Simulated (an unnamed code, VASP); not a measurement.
# Cross-check of ZnSe (Stilleite) between VASP and the unnamed code, part 2 of 3

Wanted: the spread between two codes on one cell, functional and k mesh. The cell is taken from a series of runs on this material, whose earlier steps may have relaxed, scaled, displaced or heated it; both programs get it as it stands.

VASP 6.6.1 and the unnamed code.

So far: Starting point; the unnamed code: zone-centre phonons, LDA.

### Step 3. VASP: zone-centre phonons, LDA

Level of this step: LDA; plane waves and PAW (Zn, Se) (VASP).

The same cell, functional (in two slightly different forms) and mesh now go to VASP, with its own data sets.

Lines of VASP's logs that name or quote its potential files are left out.

The input, INCAR:

```
SYSTEM = ZnSe
PREC = Accurate
ENCUT = 500
EDIFF = 1E-08
NELM = 120
ISMEAR = 0
SIGMA = 0.01
LREAL = .FALSE.
ALGO = Normal
GGA = CA
NBANDS = 15
LORBIT = 11
LWAVE = .FALSE.
LCHARG = .FALSE.
ISIF = 2
IBRION = 8
LEPSILON = .TRUE.
LASPH = .TRUE.
GGA_COMPAT = .FALSE.
EFERMI = MIDGAP
KPAR = 2
```

The input, POSCAR:

```
ZnSe
1.0
    0.0000000000      2.7833072426      2.7833072426
    2.7833072426      0.0000000000      2.7833072426
    2.7833072426      2.7833072426      0.0000000000
Zn Se
1 1
Direct
    0.0000000000      0.0000000000      0.0000000000
    0.2500000000      0.2500000000      0.2500000000
```

The input, KPOINTS:

```
Automatic mesh
0
Gamma
8 8 8
0 0 0
```

The projector-augmented-wave data sets are Zn and Se (LDA family, release 64).

Launch:

```bash
$ mpirun -np 2 vasp_std
```

The log of the run:

```text
[banner, memory and clock lines left out]
running    2 mpi-ranks, on    1 nodes
 distrk:  each k-point on    1 cores,    2 groups
 distr:  one band on    1 cores,    1 groups

 POSCAR found type information on POSCAR ZnSe
 POSCAR found :  2 types and       2 ions
 LDA part: xc-table for (Slater(with rela. corr.)+CA(PZ))
 , standard interpolation
 POSCAR, INCAR and KPOINTS ok, starting setup
 FFT: planning ... GRIDC
 FFT: planning ... GRID_SOFT
 FFT: planning ... GRID
 WAVECAR not read
 entering main loop
       N       E                     dE             d eps       ncg     rms          rms(c)
DAV:   1     0.843305862962E+02    0.84331E+02   -0.88014E+03   870   0.135E+03
DAV:   2    -0.236629569304E+01   -0.86697E+02   -0.82109E+02   989   0.259E+02
DAV:   3    -0.763945728189E+01   -0.52732E+01   -0.52551E+01  1052   0.631E+01
DAV:   4    -0.768363181828E+01   -0.44175E-01   -0.44170E-01  1052   0.617E+00
DAV:   5    -0.768386104374E+01   -0.22923E-03   -0.22922E-03  1094   0.402E-01    0.530E+00
DAV:   6    -0.740299246699E+01    0.28087E+00   -0.59308E-01  1216   0.273E+01    0.400E+00
DAV:   7    -0.737660787491E+01    0.26385E-01   -0.16504E-01  1010   0.413E+00    0.165E+00
DAV:   8    -0.737216836544E+01    0.44395E-02   -0.35992E-03  1304   0.842E-01    0.427E-01
DAV:   9    -0.737160650913E+01    0.56186E-03   -0.95968E-04  1003   0.262E-01    0.588E-02
DAV:  10    -0.737162398194E+01   -0.17473E-04   -0.12023E-04  1093   0.117E-01    0.184E-02
DAV:  11    -0.737161685632E+01    0.71256E-05   -0.15614E-05  1311   0.643E-02    0.460E-03
DAV:  12    -0.737161689359E+01   -0.37279E-07   -0.25776E-06  1080   0.119E-02    0.121E-03
DAV:  13    -0.737161691765E+01   -0.24055E-07   -0.89116E-08  1066   0.250E-03    0.492E-04
DAV:  14    -0.737161691833E+01   -0.67871E-09   -0.59822E-10   624   0.327E-04
   1 F= -.73716169E+01 E0= -.73716169E+01  d E =0.000000E+00
 Linear response reoptimize wavefunctions to high precision
DAV:   1    -0.737161691750E+01    0.82969E-09   -0.14186E-09   820   0.681E-04
DAV:   2    -0.737161691756E+01   -0.58890E-10   -0.45092E-10   519   0.154E-04
 Linear response G [H, r] |phi>, progress :
  Direction:   1
       N       E                     dE             d eps       ncg     rms
RMM:   1    -0.534595968886E+02   -0.53460E+02    0.16663E+02  1433   0.695E+01
RMM:   2    -0.552701277093E+02   -0.18105E+01   -0.10384E+01  1487   0.239E+01
RMM:   3    -0.553916400798E+02   -0.12151E+00   -0.43674E-01  1545   0.505E+00
RMM:   4    -0.554006688827E+02   -0.90288E-02   -0.31286E-02  1631   0.101E+00
RMM:   5    -0.554003762617E+02    0.29262E-03   -0.30346E-03  1647   0.266E-01
RMM:   6    -0.554004003123E+02   -0.24051E-04   -0.60177E-04  1673   0.751E-02
RMM:   7    -0.554003752243E+02    0.25088E-04   -0.81379E-05  1663   0.246E-02
RMM:   8    -0.554003747021E+02    0.52214E-06   -0.19074E-05  1467   0.881E-03
RMM:   9    -0.554003725170E+02    0.21851E-05   -0.90348E-04  1321   0.357E-03
RMM:  10    -0.554003733657E+02   -0.84865E-06   -0.86377E-04  1214   0.187E-03
RMM:  11    -0.554003721223E+02    0.12434E-05   -0.78402E-04  1098   0.121E-03
RMM:  12    -0.554003727553E+02   -0.63300E-06   -0.89652E-04   984   0.104E-03
RMM:  13    -0.554003726175E+02    0.13779E-06   -0.80734E-04   894   0.934E-04
RMM:  14    -0.554003727853E+02   -0.16786E-06   -0.85648E-04   835   0.939E-04
RMM:  15    -0.554003727372E+02    0.48137E-07   -0.81226E-04   790   0.927E-04
RMM:  16    -0.554003732640E+02   -0.52678E-06   -0.78190E-04   746   0.938E-04
 Linear response G [H, r] |phi>, progress :
  Direction:   2
       N       E                     dE             d eps       ncg     rms
RMM:   1    -0.545586546420E+02   -0.54559E+02    0.13444E+02  1428   0.678E+01
RMM:   2    -0.569679394860E+02   -0.24093E+01   -0.88465E+00  1469   0.220E+01
RMM:   3    -0.570587714848E+02   -0.90832E-01   -0.35939E-01  1533   0.448E+00
RMM:   4    -0.570646113295E+02   -0.58398E-02   -0.26693E-02  1625   0.921E-01
RMM:   5    -0.570643607531E+02    0.25058E-03   -0.28989E-03  1630   0.246E-01
RMM:   6    -0.570643752511E+02   -0.14498E-04   -0.59236E-04  1672   0.713E-02
RMM:   7    -0.570643489514E+02    0.26300E-04   -0.78001E-05  1639   0.237E-02
RMM:   8    -0.570643476582E+02    0.12932E-05   -0.21505E-05  1457   0.865E-03
RMM:   9    -0.570643459442E+02    0.17140E-05    0.77263E-05  1311   0.357E-03
RMM:  10    -0.570643461150E+02   -0.17076E-06    0.24034E-04  1210   0.190E-03
RMM:  11    -0.570643462787E+02   -0.16379E-06    0.28804E-04  1072   0.120E-03
RMM:  12    -0.570643461489E+02    0.12984E-06    0.25469E-04   996   0.103E-03
RMM:  13    -0.570643461627E+02   -0.13758E-07    0.25866E-04   925   0.917E-04
RMM:  14    -0.570643462808E+02   -0.11816E-06    0.24617E-04   841   0.922E-04
RMM:  15    -0.570643464559E+02   -0.17510E-06    0.30067E-04   797   0.888E-04
RMM:  16    -0.570643462980E+02    0.15789E-06    0.25317E-04   742   0.918E-04
 Linear response G [H, r] |phi>, progress :
  Direction:   3
[...]
RMM:  13    -0.439687687824E+02   -0.77032E-08   -0.74091E-06   892   0.446E-04
RMM:  14    -0.439687687790E+02    0.33781E-08   -0.10677E-05   821   0.431E-04
RMM:  15    -0.439687687841E+02   -0.51122E-08   -0.12547E-05   767   0.428E-04
RMM:  16    -0.439687687894E+02   -0.52969E-08   -0.91559E-06   698   0.423E-04
[...]
Linear response to external field, progress :
  Direction:   1
       N       E                     dE             d eps       ncg     rms          rms(c)
RMM:   1    -0.807734207451E+00   -0.80773E+00   -0.33901E+00  3885   0.363E+00
RMM:   2    -0.902832590460E+00   -0.95098E-01   -0.13968E-02  4982   0.707E-01    0.141E+00
RMM:   3    -0.864743114290E+00    0.38089E-01   -0.23253E-02  4832   0.845E-01    0.760E-01
RMM:   4    -0.879016883431E+00   -0.14274E-01   -0.26558E-02  5017   0.870E-01    0.140E-01
RMM:   5    -0.886691748493E+00   -0.76749E-02   -0.12595E-03  5000   0.184E-01    0.301E-02
RMM:   6    -0.887474728146E+00   -0.78298E-03   -0.65142E-05  4805   0.449E-02    0.156E-02
RMM:   7    -0.887729526055E+00   -0.25480E-03   -0.11413E-05  5053   0.129E-02    0.122E-03
RMM:   8    -0.887744293863E+00   -0.14768E-04   -0.40388E-07  4943   0.258E-03    0.842E-04
RMM:   9    -0.887741796795E+00    0.24971E-05   -0.39235E-07  5177   0.892E-04    0.849E-05
RMM:  10    -0.887743713278E+00   -0.19165E-05    0.97050E-09  4090   0.243E-04    0.376E-05
RMM:  11    -0.887744226050E+00   -0.51277E-06   -0.14671E-07  3700   0.121E-04    0.884E-06
 change of polarisation eV/A/(eV/A) component  1 :     1.684     0.450     0.205
 dielectric tensor                  component  1 :     8.068     1.887     0.859
 Linear response to external field, progress :
  Direction:   2
       N       E                     dE             d eps       ncg     rms          rms(c)
RMM:   1    -0.808530790516E+00   -0.80853E+00   -0.33981E+00  3880   0.363E+00
RMM:   2    -0.902813151718E+00   -0.94282E-01   -0.13891E-02  4986   0.706E-01    0.141E+00
RMM:   3    -0.864736225409E+00    0.38077E-01   -0.23258E-02  4830   0.845E-01    0.760E-01
RMM:   4    -0.879013763376E+00   -0.14278E-01   -0.26670E-02  5015   0.871E-01    0.140E-01
RMM:   5    -0.886685570297E+00   -0.76718E-02   -0.12950E-03  4999   0.184E-01    0.300E-02
RMM:   6    -0.887464761843E+00   -0.77919E-03   -0.76349E-05  4809   0.452E-02    0.156E-02
RMM:   7    -0.887717499566E+00   -0.25274E-03   -0.13089E-05  5053   0.130E-02    0.122E-03
RMM:   8    -0.887732763061E+00   -0.15263E-04   -0.11527E-06  4939   0.259E-03    0.844E-04
RMM:   9    -0.887730134195E+00    0.26289E-05   -0.56761E-07  5179   0.892E-04    0.852E-05
RMM:  10    -0.887732048745E+00   -0.19146E-05   -0.14487E-08  4071   0.239E-04    0.374E-05
RMM:  11    -0.887732553283E+00   -0.50454E-06   -0.10921E-07  3701   0.119E-04    0.870E-06
 change of polarisation eV/A/(eV/A) component  2 :     0.437     1.684     0.178
 dielectric tensor                  component  2 :     1.833     8.068     0.748
 Linear response to external field, progress :
  Direction:   3
       N       E                     dE             d eps       ncg     rms          rms(c)
RMM:   1    -0.807489660517E+00   -0.80749E+00   -0.33877E+00  3883   0.363E+00
RMM:   2    -0.902912320634E+00   -0.95423E-01   -0.14389E-02  4983   0.708E-01    0.141E+00
RMM:   3    -0.864749578049E+00    0.38163E-01   -0.23227E-02  4833   0.845E-01    0.760E-01
RMM:   4    -0.879027880739E+00   -0.14278E-01   -0.26587E-02  5012   0.870E-01    0.140E-01
RMM:   5    -0.886689128367E+00   -0.76612E-02   -0.12923E-03  4999   0.184E-01    0.300E-02
RMM:   6    -0.887478449159E+00   -0.78932E-03   -0.75694E-05  4806   0.451E-02    0.156E-02
RMM:   7    -0.887728661858E+00   -0.25021E-03   -0.13051E-05  5053   0.129E-02    0.122E-03
RMM:   8    -0.887743470054E+00   -0.14808E-04   -0.12887E-06  4949   0.261E-03    0.841E-04
RMM:   9    -0.887740931417E+00    0.25386E-05   -0.62000E-07  5166   0.898E-04    0.835E-05
RMM:  10    -0.887742837100E+00   -0.19057E-05   -0.23727E-08  4058   0.246E-04    0.379E-05
RMM:  11    -0.887743357534E+00   -0.52043E-06   -0.11554E-07  3690   0.120E-04    0.882E-06
 change of polarisation eV/A/(eV/A) component  3 :     0.346     0.309     1.684
 dielectric tensor                  component  3 :     1.451     1.296     8.068
 Linear response DOF=           2
 Linear response progress:
  Degree of freedom:   1/  2
       N       E                     dE             d eps       ncg     rms          rms(c)
RMM:   1    -0.212885751552E+00   -0.21289E+00   -0.82893E-03  3987   0.207E+00
RMM:   2    -0.211077152866E+00    0.18086E-02   -0.25803E-03  4542   0.384E-01    0.898E-02
RMM:   3    -0.210833898425E+00    0.24325E-03   -0.23285E-05  5077   0.477E-02    0.539E-02
RMM:   4    -0.210547861213E+00    0.28604E-03   -0.15977E-05  5285   0.286E-02    0.277E-03
RMM:   5    -0.210565987603E+00   -0.18126E-04    0.28558E-07  5413   0.548E-03    0.727E-04
RMM:   6    -0.210564279227E+00    0.17084E-05   -0.33446E-07  5519   0.103E-03    0.327E-04
RMM:   7    -0.210563872795E+00    0.40643E-06   -0.32740E-08  5357   0.305E-04    0.449E-05
RMM:   8    -0.210563565742E+00    0.30705E-06   -0.50834E-08  5354   0.106E-04    0.113E-05
RMM:   9    -0.210563560109E+00    0.56335E-08   -0.15886E-09  5631   0.381E-05    0.491E-06
 first order change of Fermi-energy   0.40984E+00
 force on displaced ion       1 direction 1 :  -6.309  -0.000  -0.000
 Born effective charge ion    1 direction 1 :   1.977   0.000   0.000
 Linear response progress:
  Degree of freedom:   2/  2
       N       E                     dE             d eps       ncg     rms          rms(c)
RMM:   1    -0.824748556112E-01   -0.82475E-01    0.10552E-01  6795   0.177E+00
RMM:   2    -0.819253370197E-01    0.54952E-03   -0.32530E-03  4527   0.499E-01    0.122E-01
RMM:   3    -0.820866338969E-01   -0.16130E-03   -0.17086E-04  5008   0.102E-01    0.667E-02
RMM:   4    -0.823791613639E-01   -0.29253E-03   -0.27190E-05  5042   0.451E-02    0.824E-03
RMM:   5    -0.823867010836E-01   -0.75397E-05    0.24606E-06  5100   0.879E-03    0.393E-03
RMM:   6    -0.823780454808E-01    0.86556E-05    0.55096E-07  5079   0.226E-03    0.171E-03
RMM:   7    -0.823739180226E-01    0.41275E-05   -0.47170E-08  5080   0.871E-04    0.306E-04
RMM:   8    -0.823758165311E-01   -0.18985E-05   -0.94821E-10  5246   0.280E-04    0.438E-05
RMM:   9    -0.823760064240E-01   -0.18989E-06    0.10640E-08  5312   0.889E-05    0.142E-05
RMM:  10    -0.823758959310E-01    0.11049E-06   -0.48452E-11  5176   0.225E-05    0.371E-06
RMM:  11    -0.823759034798E-01   -0.75488E-08   -0.46288E-10  4642   0.755E-06    0.219E-06
 first order change of Fermi-energy  -0.40964E+00
 force on displaced ion       2 direction 1 :  -6.388   0.000   0.000
 Born effective charge ion    2 direction 1 :  -2.033   0.000   0.000
 Born effective charges drift removed
 Linear response finished
```

### Going back: too coarse a k mesh for the dielectric tensor

The dielectric tensor of VASP's phonon run in step 3 comes from a 8×8×8 mesh. It converges far more slowly with the k mesh than the energy does, because the transitions with the least energy weigh most and often lie in a small part of the zone. VASP doesn't warn of that, so only denser meshes can show it.

The rerun has a denser mesh (without the modes, to save time). Changes to INCAR:

```diff
-IBRION = 8
-KPAR = 2
+KPAR = 8
```

KPOINTS:

```
Automatic mesh
0
Gamma
24 24 24
0 0 0
```

KPAR shares the k points among the ranks. The runs side by side:

| run | k mesh | ε∞ xx |
| --- | --- | --- |
| first run | 8×8×8 | 8.068 |
| the same again | 8×8×8 | 8.068 |
| test | 12×12×12 | 7.520 |
| test | 16×16×16 | 7.439 |
| rerun | 24×24×24 | 7.419 |

The last two rows agree within 0.021 in ε∞, so these results are converged in this setting to about that. The first run was on 2 MPI ranks of Intel Xeon Platinum 8488C (Sapphire Rapids), shared host. The new runs used another build of VASP 6.6.1, on 8 MPI ranks of AMD EPYC (Zen 3) in a virtual machine, shared host.

ε∞ xx goes from 8.068 to 7.419 (-8.0 %). The new values replace the first ones. The other numbers above are still those of the first settings.

(Continued in part 3 of 3.)

[Lines on the potential files, build, host, timing and source positions are cut from VASP's logs without a mark.]

[Logs are printed without paths, hosts, clocks, repeated set-up lines and the standing remarks that a program may print on its own settings, such as how far it seeks lower states.]

[Hosts, paths, dates, database ids (printed as entryN), source tags and the programs' standing remarks are cut or masked in the printed files.]
